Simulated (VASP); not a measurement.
Si2Ge3: relaxation of cell and atoms with PBE

Si2Ge3:

```
Si Ge
1.0
     2.75621    0.00000    0.00000
    -1.37811    2.38695    0.00000
     0.00000    0.00000   13.64328
Si Ge
2 3
Direct
  0.00000 0.00000 0.90437
  0.00000 0.00000 0.09563
  0.00000 0.00000 0.29360
  0.00000 0.00000 0.50000
  0.00000 0.00000 0.70640
```

- Program: VASP 6.6.1
- Task: relaxation of cell and atoms
- Functional: PBE
- Potentials or basis: VASP PAW PBE potentials, release 64 (Si, Ge_d)
- Cutoff: 600 eV
- k mesh: 18 × 18 × 4
- Occupations: gaussian, width 0.1 eV
- Spin: no spin polarisation
- Dipole correction: no
- Further INCAR settings: ALGO = Normal; EDIFF = 1e-06; IBRION = 2; EDIFFG = -0.01; NSW = 100; ISIF = 3

| Property | Result |
| --- | --- |
| Relaxed volume | 17.69 Å³/atom |
| Relaxed cell | a = 2.801 Å, b = 2.801 Å, c = 13.023 Å, α = 90.00°, β = 90.00°, γ = 120.00° |
| Space group after relaxing (to 0.1 Å) | P6/mmm (No. 191) |
| Energy gained by relaxing | 29.9 meV/atom |
| Ionic steps | 14 |
| Pressure after relaxing | 0.0 GPa |

Forces on the atoms (eV/Å):
```
Si   0.000  0.000 -0.002
Si   0.000  0.000  0.002
Ge   0.000  0.000  0.002
Ge   0.000  0.000  0.000
Ge   0.000  0.000 -0.002
```

Step by step:
| step | energy change (eV) | largest force (eV/Å) | pressure (GPa) | volume (Å³) |
| --- | --- | --- | --- | --- |
| 1 | 0.0000 | 0.1739 | -0.96 | 89.76 |
| 2 | -0.1449 | 0.1153 | -0.05 | 88.27 |
| 3 | -0.1452 | 0.1144 | -0.04 | 88.19 |
| 4 | -0.1452 | 0.1149 | -0.05 | 88.22 |
| 5 | -0.1469 | 0.0961 | 0.11 | 88.16 |
| 6 | -0.1489 | 0.0570 | 0.18 | 88.00 |
| 7 | -0.1497 | 0.0063 | 0.05 | 88.38 |
| 8 | -0.1497 | 0.0072 | 0.10 | 88.37 |
| 9 | -0.1496 | 0.0062 | -0.17 | 88.61 |
| 10 | -0.1497 | 0.0033 | 0.05 | 88.43 |
| 11 | -0.1497 | 0.0028 | -0.21 | 88.49 |
| 12 | -0.1497 | 0.0026 | 0.11 | 88.45 |
| 13 | -0.1497 | 0.0029 | -0.15 | 88.47 |
| 14 | -0.1497 | 0.0021 | 0.01 | 88.46 |

Final structure:
```xyz
5
Lattice="2.8006 0.0000 0.0000 -1.4003 2.4253 0.0000 0.0000 0.0000 13.0234" Properties=species:S:1:pos:R:3 pbc="T T T"
Si    0.0000    0.0000   11.8011
Si    0.0000    0.0000    1.2223
Ge    0.0000    0.0000    3.7880
Ge    0.0000    0.0000    6.5117
Ge    0.0000    0.0000    9.2354
```

Levels at points of the mesh, in eV from the Fermi level:
```tsv
k point	band 22	band 23	band 24	band 25	band 26	band 27	band 28	band 29
(0.00, 0.00, 0.00)	-4.63	0.89	0.93	7.29	8.29	8.29	8.90	9.35
(0.50, 0.00, 0.00)	-5.06	-4.04	-3.32	-2.82	-0.45	0.17	3.38	4.13
(0.00, 0.00, 0.50)	-2.18	-2.15	3.81	4.92	8.31	8.31	9.08	9.08
(0.50, 0.00, 0.50)	-4.20	-4.15	-3.02	-2.44	-1.98	2.42	2.52	2.75
```

Run time: 37 min on 1 thread of Intel(R) Xeon(R) Platinum 8259CL CPU @ 2.50GHz (Skylake/Cascade Lake), with other jobs on the host, peak memory 0.47 GiB.

Caveat: the highest band isn't always empty, so the run may have too few bands.

Follow-up:

There is a warning in the output of the VASP run above:

```
Your highest band is occupied at some k-points! Unless you are
performing a calculation for an insulator or semiconductor, without
unoccupied bands, you have included TOO FEW BANDS!! Please increase
the parameter NBANDS in file INCAR to ensure that the highest band
is unoccupied at all k-points. It is always recommended to include
a few unoccupied bands to accelerate the convergence of
molecular-dynamics runs (even for insulators or semiconductors),
since the presence of unoccupied bands improves wavefunction
prediction and helps to suppress 'band-crossings'.
```

With 30 bands the highest one wasn't always empty. A run without an empty band can't tell whether further states should be occupied, and if they should, its results are off.

The run was repeated with this line in the INCAR, and nothing else changed:

```
NBANDS = 42
```

The warning no longer appears.

|  | first run | second run |
| --- | --- | --- |
| relaxed volume per atom (Å³) | 17.69 | 17.68 |
| relaxed length of the first cell vector (Å) | 2.801 | 2.800 |
| relaxed length of the third cell vector (Å) | 13.023 | 13.021 |

Here the values hardly move, which could only be known by checking.

Both runs used VASP 6.6.1, the later one in a build with local bug fixes. The second took 38 min on one core of an Intel Xeon 6975P-C, on a shared host.

The calculation was launched with:

```sh
cat potpaw_PBE.64/Si/POTCAR potpaw_PBE.64/Ge_d/POTCAR > POTCAR
mpirun -np 1 vasp_std > vasp.out
```
